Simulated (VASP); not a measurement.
The system is Se.

```
Se
1.0
     4.21935    0.00000    0.00000
    -2.10967    3.65406    0.00000
     0.00000    0.00000    6.96193
Se
4
Direct
  0.33333 0.66667 0.43750
  0.66667 0.33333 0.93750
  0.66667 0.33333 0.56250
  0.33333 0.66667 0.06250
```

```yaml
Program: VASP 6.6.1
Task: relaxation of cell and atoms
Functional: r2SCAN
Potentials_or_basis: VASP PAW PBE potentials, release 64 (Se)
Cutoff: 600 eV
k_mesh: 6 × 6 × 4
Occupations: gaussian, width 0.1 eV
Spin: no spin polarisation
```

At the start: pressure 8.7 GPa; volume 26.83 Å³/atom.

Where does the relaxation end?

Over 19 steps the energy falls by 460.2 meV/atom and the volume is 37.80 Å³/atom (+40.9 %); space group P6_3/mmc (No. 194, to 0.05 Å).

The path:
| step | energy change (eV) | largest force (eV/Å) | pressure (GPa) | volume (Å³) |
| --- | --- | --- | --- | --- |
| 1 | 0.0000 | 0.8515 | 8.66 | 107.34 |
| 2 | -0.7597 | 1.4802 | -1.69 | 131.41 |
| 3 | -0.7645 | 1.4997 | -2.13 | 133.36 |
| 4 | -1.5484 | 0.8971 | -2.26 | 139.49 |
| 5 | -1.5478 | 0.9391 | 2.15 | 149.63 |
| 6 | -1.7642 | 0.4191 | -0.03 | 145.49 |
| 7 | -1.7777 | 0.1910 | -0.62 | 144.16 |
| 8 | -1.8090 | 0.2430 | 0.55 | 140.58 |
| 9 | -1.8096 | 0.2445 | 0.77 | 140.01 |
| 10 | -1.8263 | 0.0498 | 0.45 | 141.63 |
| 11 | -1.8263 | 0.0586 | 0.44 | 141.68 |
| 12 | -1.8297 | 0.0677 | -0.10 | 143.96 |
| 13 | -1.8297 | 0.0675 | -0.09 | 143.91 |
| 14 | -1.8332 | 0.0084 | -0.01 | 144.88 |
| 15 | -1.8355 | 0.0866 | 0.12 | 146.45 |
| 16 | -1.8384 | 0.0477 | 0.02 | 148.11 |
| 17 | -1.8405 | 0.0302 | -0.15 | 151.11 |
| 18 | -1.8396 | 0.0012 | 0.30 | 151.40 |
| 19 | -1.8409 | 0.0190 | 0.01 | 151.22 |

Final structure:
```cif
data_structure
_symmetry_space_group_name_H-M 'P 1'
_symmetry_Int_Tables_number 1
_cell_length_a 4.2787
_cell_length_b 4.2787
_cell_length_c 9.5379
_cell_angle_alpha 90.000
_cell_angle_beta 90.000
_cell_angle_gamma 120.000
_cell_volume 151.22
loop_
_atom_site_label
_atom_site_type_symbol
_atom_site_fract_x
_atom_site_fract_y
_atom_site_fract_z
_atom_site_occupancy
Se1 Se 0.33333 0.66667 0.46456 1
Se2 Se 0.66667 0.33333 0.96456 1
Se3 Se 0.66667 0.33333 0.53544 1
Se4 Se 0.33333 0.66667 0.03544 1
```

Caveat: the volume moved by over 15 % at a fixed basis, so the end points are rough; the PAW data sets were made with another functional, which shifts forces and pressure a little.

The r2SCAN cell relaxation behind this (4 atoms in its input) took 26 min (wall time) on one MPI rank of AMD EPYC 9R45 (Zen 5). The command was `mpirun -np 1 vasp_std > vasp.out`. The host was shared with other jobs.

A second look at the settings:

The output of the VASP run above holds a warning:

```
Your highest band is occupied at some k-points! Unless you are
performing a calculation for an insulator or semiconductor, without
unoccupied bands, you have included TOO FEW BANDS!! Please increase
the parameter NBANDS in file INCAR to ensure that the highest band
is unoccupied at all k-points. It is always recommended to include
a few unoccupied bands to accelerate the convergence of
molecular-dynamics runs (even for insulators or semiconductors),
since the presence of unoccupied bands improves wavefunction
prediction and helps to suppress 'band-crossings'.
```

With 16 bands the highest one wasn't always empty. A run without an empty band can't tell whether further states should be occupied, and if they should, its results are off.

The run was repeated with this line in the INCAR, and nothing else changed:

```
NBANDS = 23
```

The warning no longer appears.

|  | first run | second run |
| --- | --- | --- |
| relaxed volume per atom (Å³) | 37.80 | 37.62 |
| relaxed length of the first cell vector (Å) | 4.279 | 4.282 |
| relaxed length of the third cell vector (Å) | 9.538 | 9.479 |

The relaxed cell differs a little between the runs, which may also reflect where each relaxation stopped.

Both runs used VASP 6.6.1, the later one in a build with local bug fixes that don't change this comparison. The second took 87 min on one core of an Intel Xeon Platinum 8375C, on a shared host.
